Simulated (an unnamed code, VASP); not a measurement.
## Cross-check of SnGe between VASP and the unnamed code

Aim: how closely do two programs agree when they are given the same cell, functional and k mesh? Of the first pair: The structure shown is the end of the unnamed-code relaxation below.

Program: the unnamed code. Level of theory: plane waves, with VASP 6.6.1 beside it; PBEsol. Results are calculated unless marked as measured.

## Step 1: The starting structure

The cell holds 2 atoms: 1 Ge and 1 Sn. Cell: a = 4.300 Å, b = 4.300 Å, c = 25.300 Å, α = 90.0°, β = 90.0°, γ = 120.0°. Vacuum lies along c.

## Step 2: unnamed code: relaxation, PBEsol

The unnamed code runs on its PAW soft_1 files.

This run makes the geometry at which the two programs are then compared.

input.yaml

```yaml
crystal:
  lattice:
    - [4.299552557, 0.0, 0.0]
    - [-2.1497762785, 3.7235217393, 0.0]
    - [0.0, 0.0, 25.3]
  atoms:
    - { symbol: Ge, position: [0.3333333333, 0.6666666667, 0.410026041] }
    - { symbol: Sn, position: [0.6666666667, 0.3333333333, 0.380487793] }
  periodic: [true, true, false]
kpoints:
  mp_grid: { grid: [9, 9, 1] }
hamiltonian:
  xc: pbesol
  pseudopotentials: { kind: paw, paw: { folder: soft_1 }, xc_functional: pbe }
scf:
  occupations: { method: gaussian, width: 0.01 }
output:
  forces: true
  stress: true
  eigenvalues: true
  write_density: true
  write_potential: true
  elf: true
  volumetric_format: npy
relax:
  adjacent_minimum: "off"
  f_tol: 0.001
  max_steps: 60
  cell: { stress_2d_tol: 0.002 }
```

Started as:

```
dft run input.yaml --threads 4 --pin off --max-ram 16384MiB --backend cpu --events-out ev --progress --plain --runs-dir out
```

Numbers of over 12 decimals in the logs are rounded to 6 here.

The log of the run:

```text
Engine: dft, aarch64-unknown-linux-gnu
Pseudopotentials: kind: paw
Pseudopotential: Ge, paw, valence charge 14, recommended cutoff 420 eV (normal), soft_1/Ge.paw
Pseudopotential: Sn, paw, valence charge 14, recommended cutoff 420 eV (normal), soft_1/Sn.paw
Functional definition: PBEsol
  exchange = pbesol_x
  correlation = pbesol_c
Crystal: 2 atoms, lattice volume = 405.040 Å³
Basis set: ecut = 420 eV, 7903 PW (Γ), exchange–correlation on 60×60×360 points (8 copies of the dense FFT grid, shifted against one another)
Bands: 18, of which v1, the nominal top of the filled ones, is band 14 counted from 1 (13 counted from 0)
Symmetry: 6 space group operations
Space group: P3m1 (ITA 156), of the structure as read, at distance tolerance 7.4e-5 Å
k-points: 12 of 81 (time reversal used)
Non-local potential: Ge, projectors of the file, l = 0: 2, l = 1: 2, l = 2: 3, l = 3: 1
Non-local potential: Sn, projectors of the file, l = 0: 2, l = 1: 2, l = 2: 2, l = 3: 1
PAW form: soft (Blöchl's): semilocal exchange-correlation on the pseudo side does not see the compensation charge
PAW frozen core: Ge, regenerated for the run's functional, and the local potential with it (the file was generated under x = pbe(κ = 0.804, μ = 0.219515), c = pbe(β = 0.066725))
PAW frozen core: Sn, regenerated for the run's functional, and the local potential with it (the file was generated under x = pbe(κ = 0.804, μ = 0.219515), c = pbe(β = 0.066725))
PAW one-centre angular grid: Ge, 590 points (default); XC on 64 Gauss nodes
PAW one-centre angular grid: Sn, 590 points (default); XC on 64 Gauss nodes
Initial density: superposition of atomic densities (neutral atoms: chi_scale 0, normalization atom)
Initial wavefunctions: pseudopotential atomic-orbital guess
Functional: x = pbesol(κ = 0.804, μ = 0.123457), c = pbesol(β = 0.046)
iter 1 solved again at ethr=2.70e-3 eV; its pass at ethr=3.10e-3 eV (dr2=7.56e-1 eV) is discarded
SCF iter   1: F=—  HF=-10202.385381 eV  |F-HF|=—  |Δ(HF+E_count)|=         —  Δρ=1.03e-2  dr2=7.66e-1  ethr=2.70e-3  ⟨swp⟩=1.1  Hψ=1907  notcnv=0
preconditioner: auto → Resta (q_TF=auto, 1.748 Å⁻¹)  ε∞=1.4  [insulator: Δε(μ)=0.357 eV  Ē_g=8.123 eV  σ=0.010 eV  W_gap=1.00  n_scr=32 (ndim 8)  ℏωp=5.2 eV  f_vac=0.781  D(μ)=0.00/eV (n_scr^D=0)  ε∞_Penn≈1.4  vacuum switching on, ρ_ref=4.8e-3 e/Å³]
SCF iter   2: F=—  HF=-10202.235999 eV  |F-HF|=—  |Δ(HF+E_count)|=   1.49e-1  Δρ=5.33e-3  dr2=3.32e-1  ethr=2.70e-3  ⟨swp⟩=4.3  Hψ=484  notcnv=0
preconditioner: auto → LDOS  [insulator: Δε(μ)=0.036 eV  Ē_g=7.903 eV  σ=0.010 eV  W_gap=0.99  n_scr=32 (ndim 8)  ℏωp=5.2 eV  f_vac=0.787  D(μ)=0.22/eV (n_scr^D=2)  ε∞_Penn≈1.4  β→1.0]
SCF iter   3: F=—  HF=-10202.201383 eV  |F-HF|=—  |Δ(HF+E_count)|=   3.46e-2  Δρ=2.62e-3  dr2=1.67e-1  ethr=1.19e-3  ⟨swp⟩=4.8  Hψ=635  notcnv=0
SCF iter   4: F=—  HF=-10202.176869 eV  |F-HF|=—  |Δ(HF+E_count)|=   2.45e-2  Δρ=5.38e-4  dr2=2.57e-3  ethr=5.96e-4  ⟨swp⟩=4.2  Hψ=455  notcnv=0  defer=1
SCF iter   5: F=—  HF=-10202.176172 eV  |F-HF|=—  |Δ(HF+E_count)|=   6.97e-4  Δρ=1.56e-4  dr2=6.94e-5  ethr=9.17e-6  ⟨swp⟩=5.2  Hψ=613  notcnv=0
SCF iter   6: F=—  HF=-10202.176141 eV  |F-HF|=—  |Δ(HF+E_count)|=   3.11e-5  Δρ=5.21e-5  dr2=8.25e-6  ethr=2.48e-7  ⟨swp⟩=2.8  Hψ=464  notcnv=0
SCF iter   7: F=—  HF=-10202.176142 eV  |F-HF|=—  |Δ(HF+E_count)|=   8.36e-7  Δρ=8.19e-6  dr2=2.10e-7  ethr=2.95e-8  ⟨swp⟩=3.0  Hψ=458  notcnv=0
SCF iter   8: F=-10202.176143 eV  HF=-10202.176143 eV  |F-HF|=4.45e-8  |Δ(HF+E_count)|=   4.52e-7  Δρ=2.07e-6  dr2=1.73e-8  ethr=3.57e-10  ⟨swp⟩=18.5  Hψ=2145  notcnv=0
SCF 1 converged in 8 iterations: F = -10202.176143 eV  dr2 = 1.73e-8
  greatest PAW one-centre occupation: 0.998 electrons in one spin orbital (limit 2), on the Ge atom at site 0 (counted from 0), in its partial waves of l = 2
relax step   1: F+E_penalty+E_count = -10202.17614257 eV  Δ(F+E_penalty+E_count) = +0.000e0 eV  max|allowed force component| = 1.089e-3 eV/Å  Δτ_max = 0.0000 Å  P = +0.002 N/m  Ω = 405.040 Å³  fix = [c, alpha, beta]  reactions: c +0.000 N/m  (8 SCF iters, dr2 threshold 1.00e-7 eV, accepted)
[...]
relax step   2: F+E_penalty+E_count = -10202.17614269 eV  Δ(F+E_penalty+E_count) = -1.135e-7 eV  max|allowed force component| = 7.521e-4 eV/Å  Δτ_max = 0.0003 Å  P = +0.000 N/m  Ω = 405.038 Å³  energy of the carried Pulay correction = +1.956e-8 eV  fix = [c, alpha, beta]  reactions: c +0.000 N/m  (6 SCF iters, dr2 threshold 7.42e-11 eV, accepted)
[...]
relax step   3: F+E_penalty+E_count = -10202.17614269 eV  Δ(F+E_penalty+E_count) = +1.091e-11 eV  max|allowed force component| = 7.519e-4 eV/Å  Δτ_max = 0.0000 Å  P = +0.000 N/m  Ω = 405.038 Å³  fix = [c, alpha, beta]  reactions: c +0.000 N/m  stress off target by 1.65e-4 N/m on what of the cell is left free  SCF on the basis re-selected at this cell (its energy is not comparable with the rows above)  (11 SCF iters)
basis re-selected at this cell: Δ(F+E_penalty+E_count) = +1.091e-11 eV, ΔP = -0.000 N/m vs the last step (what re-selecting the basis moved, of the pressure what is left beyond the Pulay correction that the steps carried, after the strain that the cell walked since its last selection, with what the two solves' SCF thresholds leave and, on support functions, any second-order correction that the steps lacked; it is no  [...]
SCF converged after 11 iterations
Free energy (F): -10202.176143 eV
Harris-Foulkes:  -10202.176143 eV  (|F-HF|=7.28e-12)
Internal energy: -10202.176143 eV  (E = F + TS)
E sigma→0 (E₀):  -10202.176143 eV
Fermi energy:    -4.412238 eV
--- Per-component energies (eV) ---
  E_band       = -614.594728
  E_kinetic    = 259.446923
  E_local      = -28278.645084  (includes V_loc(G=0)·N_el)
  E_nonlocal   = 364.254923
  E_hartree    = 13897.405463
  E_xc         = -194.417647
  E_vxc        = -143.560153  (∫ρ·V_xc dr)
  E_paw        = -6265.841200  (= ΣΔE_a)
  E_vpaw       = -610.902581  (= ΣTr[D̂ρ^β])
  E_aug_tail   = 0.000310  (compensation charges beyond the density's cutoff)
  E_ewald      = 10014.417391
  E_core_change = 1.202777  (= ΣΔE_core)
  E_smearing   = -0.000000  (= −TS)
  E_closure    = 0.000000  (closes the sum)
  Σ components = -10202.176143   (vs F -10202.176143, Δ=0.00e0)
--- Forces (eV/Å), atoms counted from 1 ---
  atom   1  Ge     0.00000000     0.00000000    -0.00075196
  atom   2  Sn    -0.00000000    -0.00000000     0.00075192
  max |Σ_I F_I| component: 3.54e-8 eV/Å
--- 2D stress c σ (N/m, compression-positive) ---
        0.000165       0.000000      -0.000000
        0.000000       0.000165      -0.000000
       -0.000000      -0.000000       0.000000
  P = ½ c Tr σ = 0.0002 N/m
--- Band table (eV; the first three rows and the last of 12) ---
  k-point 0: bands = [... 10 lower, -14.8322, -7.7243, -4.7224, -4.7224, -4.0279, -2.1616, -0.7518, -0.7518]
  k-point 1: bands = [... 10 lower, -14.7107, -7.8588, -5.8297, -4.9722, -2.9388, -2.1133, -0.8737, -0.3076]
  k-point 2: bands = [... 10 lower, -14.3525, -8.6722, -6.3243, -5.4665, -2.7006, -2.1622, -0.3012, 0.3112]
  k-point 11: bands = [... 10 lower, -12.4735, -11.5765, -7.7406, -4.5207, -4.3037, -0.3662, 1.1136, 1.1809]
--- Relaxed structure (2 steps of the walk, 2 accepted, 1 SCFs on fresh bases) ---
  F+E_penalty+E_count = -10202.17614269 eV   max|allowed force component| = 7.519e-4 eV/Å   (the final SCF, on the basis selected at the relaxed cell)
  cell:  # Å, volume = 405.0380 Å³
    - [4.299543, 0, 0]
    - [-2.149772, 3.723514, 0]
    - [0, 0, 25.3]
  atoms:
    - { symbol: Ge, position: [0.333333, 0.666667, 0.410037] }
    - { symbol: Sn, position: [0.666667, 0.333333, 0.380477] }
```

The job ended after 11 s (4 threads of Arm Neoverse V1, shared host; peak memory 0.66 GiB).

## Step 3: VASP: single point, PBEsol, pair 1

The same cell, functional, mesh and smearing now go to VASP, with its own data sets.

Lines of VASP's logs that name or quote its potential files are left out.

INCAR

```
SYSTEM = SnGe
PREC = Accurate
ENCUT = 410
EDIFF = 1E-06
NELM = 120
ISMEAR = 0
SIGMA = 0.01
LREAL = .FALSE.
ALGO = Normal
GGA = PS
NBANDS = 20
LORBIT = 11
LWAVE = .FALSE.
LCHARG = .FALSE.
ISIF = 2
LDIPOL = .TRUE.
IDIPOL = 3
DIPOL = 0.5 0.5 0.395
LVHAR = .TRUE.
LASPH = .TRUE.
GGA_COMPAT = .FALSE.
EFERMI = MIDGAP
NELMDL = -8
KPAR = 2
```

POSCAR

```
SnGe
1.0
    4.2995433708      0.0000000000      0.0000000000
   -2.1497716854      3.7235137838      0.0000000000
    0.0000000000      0.0000000000     25.3000000000
Ge Sn
1 1
Direct
    0.3333333333      0.6666666667      0.4100368925
    0.6666666667      0.3333333333      0.3804769415
```

KPOINTS

```
Automatic mesh
0
Gamma
9 9 1
0 0 0
```

Potentials, in the order of the species: Ge_d and Sn_d (PBE family, release 64).

Started as:

```
mpirun -np 2 vasp_std
```

The log of the run:

```text
[banner, memory and clock lines left out]
running    2 mpi-ranks, on    1 nodes
 distrk:  each k-point on    1 cores,    2 groups
 distr:  one band on    1 cores,    1 groups

 POSCAR found type information on POSCAR GeSn
 POSCAR found :  2 types and       2 ions
|                                                                             |
|               ----> ADVICE to this user running VASP <----                  |
|                                                                             |
|     You enforced a specific xc type in the INCAR file but a different       |
|     [... a line on the potential file left out ...]
|     I HOPE YOU KNOW WHAT YOU ARE DOING!                                     |
|                                                                             |

 LDA part: xc-table for (Slater+PW92), standard interpolation
 POSCAR, INCAR and KPOINTS ok, starting setup
 FFT: planning ... GRIDC
 FFT: planning ... GRID_SOFT
 FFT: planning ... GRID
 WAVECAR not read
 entering main loop
       N       E                     dE             d eps       ncg     rms          rms(c)
DAV:   1     0.154745692741E+03    0.15475E+03   -0.12336E+04   592   0.105E+03
DAV:   2     0.672863020782E+01   -0.14802E+03   -0.14531E+03   560   0.248E+02
DAV:   3    -0.782601388918E+01   -0.14555E+02   -0.14528E+02   688   0.101E+02
DAV:   4    -0.824247657252E+01   -0.41646E+00   -0.41609E+00   584   0.213E+01
DAV:   5    -0.825948221960E+01   -0.17006E-01   -0.17005E-01   660   0.363E+00
DAV:   6    -0.826021465849E+01   -0.73244E-03   -0.73244E-03   720   0.536E-01
DAV:   7    -0.826023977454E+01   -0.25116E-04   -0.25116E-04   688   0.854E-02
DAV:   8    -0.826024045148E+01   -0.67694E-06   -0.67702E-06   668   0.164E-02    0.307E+00
DAV:   9    -0.808473045255E+01    0.17551E+00   -0.29190E-01   596   0.414E+00    0.173E+00
DAV:  10    -0.801897328571E+01    0.65757E-01   -0.14984E-01   604   0.335E+00    0.328E-01
DAV:  11    -0.801659047626E+01    0.23828E-02   -0.24576E-02   572   0.160E+00    0.158E-01
DAV:  12    -0.801531583196E+01    0.12746E-02   -0.26847E-03   580   0.412E-01    0.655E-02
DAV:  13    -0.801475618167E+01    0.55965E-03   -0.51904E-04   660   0.149E-01    0.383E-02
DAV:  14    -0.801469005083E+01    0.66131E-04   -0.50462E-04   548   0.954E-02    0.225E-02
[...]
DAV:  18    -0.801558302457E+01   -0.10946E-03   -0.91736E-06   492   0.989E-03    0.260E-03
DAV:  19    -0.801570742235E+01   -0.12440E-03   -0.71472E-06   456   0.171E-02    0.168E-03
DAV:  20    -0.801577323945E+01   -0.65817E-04   -0.30412E-06   440   0.101E-02    0.664E-04
DAV:  21    -0.801579822879E+01   -0.24989E-04   -0.61791E-07   480   0.279E-03    0.531E-04
DAV:  22    -0.801581398198E+01   -0.15753E-04   -0.69380E-07   444   0.413E-03    0.264E-04
DAV:  23    -0.801581553077E+01   -0.15488E-05   -0.33982E-08   496   0.221E-03    0.121E-04
DAV:  24    -0.801581726283E+01   -0.17321E-05   -0.36288E-08   432   0.785E-04    0.400E-05
DAV:  25    -0.801581769373E+01   -0.43091E-06   -0.76738E-09   460   0.389E-04
   1 F= -.80158177E+01 E0= -.80158177E+01  d E =-.103099E-53
```

From OUTCAR (step 3):

```text
ion  position               nearest neighbor table
   1  0.333  0.667  0.410-   2 2.59   2 2.59   2 2.59
   2  0.667  0.333  0.380-   1 2.59   1 2.59   1 2.59

  LATTYP: Found a hexagonal cell.
 ALAT       =     4.2995433708
 C/A-ratio  =     5.8843458056

 Subroutine GETGRP returns: Found  6 space group operations
 (whereof  6 operations were pure point group operations)

The static configuration has the point symmetry C_3v.

 Found     12 irreducible k-points:

   k-points           NKPTS =     12   k-points in BZ     NKDIM =     12   number of bands    NBANDS=     20

   dimension x,y,z NGX =    28 NGY =   28 NGZ =  168
   dimension x,y,z NGXF=    56 NGYF=   56 NGZF=  336

   ENCUT  =  410.0 eV  30.13 Ry    5.49 a.u.   7.10  7.10 41.77*2*pi/ulx,y,z

   NELECT =      28.0000    total number of electrons

 k-points in reciprocal lattice and weights: Automatic mesh
   0.00000000  0.00000000  0.00000000       0.012
   0.11111111  0.00000000  0.00000000       0.074
   0.22222222  0.00000000  0.00000000       0.074
   0.33333333  0.00000000  0.00000000       0.074
   0.44444444  0.00000000  0.00000000       0.074
   0.11111111  0.11111111  0.00000000       0.074
   0.22222222  0.11111111  0.00000000       0.148
   0.33333333  0.11111111  0.00000000       0.148
   0.44444444  0.11111111  0.00000000       0.074
   0.22222222  0.22222222  0.00000000       0.074
   0.33333333  0.22222222  0.00000000       0.148
   0.33333333  0.33333333  0.00000000       0.025

 dipolmoment           0.000000      0.000000      0.024296 electrons x Angstroem

 average (electrostatic) potential at core
       1 -81.7299       2-109.6919

 E-fermi :  -3.0957

 k-point     1 :       0.0000    0.0000    0.0000
  band No.  band energies     occupation
    ...
     10     -24.2338      2.00000
     11     -13.5220      2.00000
     12      -6.4041      2.00000
     13      -3.4104      2.00000
     14      -3.4104      2.00000
     15      -2.7188      0.00000
     16      -0.8457      0.00000
     17       0.5667      0.00000
     18       0.5667      0.00000
     19       1.1151      0.00000
    ...

 k-point     2 :       0.1111    0.0000    0.0000
  band No.  band energies     occupation
    ...
     10     -24.2313      2.00000
     11     -13.4005      2.00000
     12      -6.5391      2.00000
     13      -4.5190      2.00000
     14      -3.6600      2.00000
     15      -1.6273      0.00000
     16      -0.7973      0.00000
     17       0.4441      0.00000
     18       1.0112      0.00000
     19       1.2434      0.00000
    ...

 k-point     3 :       0.2222    0.0000    0.0000
  band No.  band energies     occupation
    ...
     10     -24.2247      2.00000
     11     -13.0420      2.00000
     12      -7.3561      2.00000
     13      -5.0104      2.00000
     14      -4.1542      2.00000
     15      -1.3855      0.00000
     16      -0.8472      0.00000
     17       1.0161      0.00000
     18       1.6216      0.00000
     19       1.8355      0.00000
    ...

  Total       -0.0745471     -0.0745471     -0.0656769      0.0000000      0.0000000      0.0000000
  in kB       -0.2948800     -0.2948800     -0.2597929      0.0000000      0.0000000      0.0000000
  external PRESSURE =      -0.2831843 kB  Pullay stress =       0.0000000 kB

  energy-cutoff  :      410.00
  volume of cell :      405.04
      direct lattice vectors                 reciprocal lattice vectors
     4.299543371  0.000000000  0.000000000     0.232582838  0.134281764  0.000000000
    -2.149771685  3.723513784  0.000000000     0.000000000  0.268563528  0.000000000
     0.000000000  0.000000000 25.300000000     0.000000000  0.000000000  0.039525692

 POSITION                                       TOTAL-FORCE (eV/Angst)
 -----------------------------------------------------------------------------------
     -0.00000      2.48234     10.37393         0.000000      0.000000     -0.000315
      2.14977      1.24117      9.62607        -0.000000      0.000000      0.000315
 -----------------------------------------------------------------------------------
    total drift:                               -0.000006      0.000002      0.003805

  FREE ENERGIE OF THE ION-ELECTRON SYSTEM (eV)
  ---------------------------------------------------
  free  energy   TOTEN  =        -8.0158176937 eV

  energy  without entropy=       -8.0158176937  energy(sigma->0) =       -8.01581769

 vacuum level on the upper side and lower side of the slab         1.454         1.179

 total charge
# of ion       s       p       d       tot
------------------------------------------
    1        1.194   1.122   9.991  12.307
    2        1.199   1.136   9.976  12.311
--------------------------------------------------
tot          2.393   2.258  19.967  24.618

[... 3 further parts left out ...]
```

The gap is read on the k-mesh alone, so it is an upper bound where the band edges lie off the mesh. The PAW data sets were made with PBE, which is usual practice but a small mismatch for other functionals.

## Step 4: Side by side

Known differences besides the potentials themselves: the unnamed code cuts the interaction across the vacuum, VASP repeats the sheet with a dipole correction (LDIPOL); the cutoff is 420 eV in the unnamed code and 410 eV in VASP; the unnamed code makes its cores anew for this functional, VASP keeps those of its PBE data sets. Total energies have different zeros and are not compared.

Both answers:

```tsv
quantity	unnamed code	VASP	difference
gap on the k mesh (eV)	0.217	0.215	+0.001
```

A gap on the mesh is an upper bound, since the band edges may lie between its points. Where the cell holds vacuum, a pressure given here is an average over it and none of the material.

## Step 5: unnamed code: relaxation, PBEsol

This run makes the geometry at which the two programs are then compared.

The structure compared here is the end of the unnamed-code relaxation.

input.yaml, the sections that differ from step 2:

```yaml
crystal:
  lattice:
    - [4.35, 0.0, 0.0]
    - [-2.175, 3.76721, 0.0]
    - [0.0, 0.0, 20.0]
  atoms:
    - { symbol: Ge, position: [0.333333, 0.666667, 0.51875] }
    - { symbol: Sn, position: [0.666667, 0.333333, 0.48125] }
  periodic: [true, true, false]
output:
  forces: true
  stress: true
  eigenvalues: true
relax:
  adjacent_minimum: "off"
  f_tol: 0.005
  max_steps: 80
  cell: { stress_2d_tol: 0.02 }
# kpoints, hamiltonian, scf: as in step 2
```

Started as:

```
dft run input.yaml --threads 4 --pin off --max-ram 16384MiB --backend cpu --events-out ev --progress --plain --runs-dir out
```

The log of the run:

```text
[...]
P = ½ c Tr σ = 0.0017 N/m
--- Band table (eV; the first three rows and the last of 12) ---
[...]
--- Relaxed structure (4 steps of the walk, 4 accepted, 1 SCFs on fresh bases) ---
[...]
cell:  # Å, volume = 405.0398 Å³
    - [4.299553, 0, 0]
    - [-2.149776, 3.723522, 0]
    - [0, 0, 25.3]
  atoms:
    - { symbol: Ge, position: [0.333333, 0.666667, 0.410026] }
    - { symbol: Sn, position: [0.666667, 0.333333, 0.380488] }
[key lines of the parts left out:]
SCF converged after 7 iterations
Free energy (F): -10202.176143 eV
Fermi energy:    -4.412114 eV
```

Run time: 16 s. Hardware: 4 threads of Arm Neoverse V1, shared host; peak memory 0.67 GiB.

(Continued in part 2 of 2.)

[Lines on the potential files, build, host, timing and source positions are cut from VASP's logs without a mark.]

[Logs are printed without paths, hosts, clocks, repeated set-up lines and the standing remarks that a program may print on its own settings, such as how far it seeks lower states.]

[Hosts, paths, dates, database ids (printed as entryN), source tags and the programs' standing remarks are cut or masked in the printed files.]

[VASP runs that did not converge can be left out without a line of their own.]
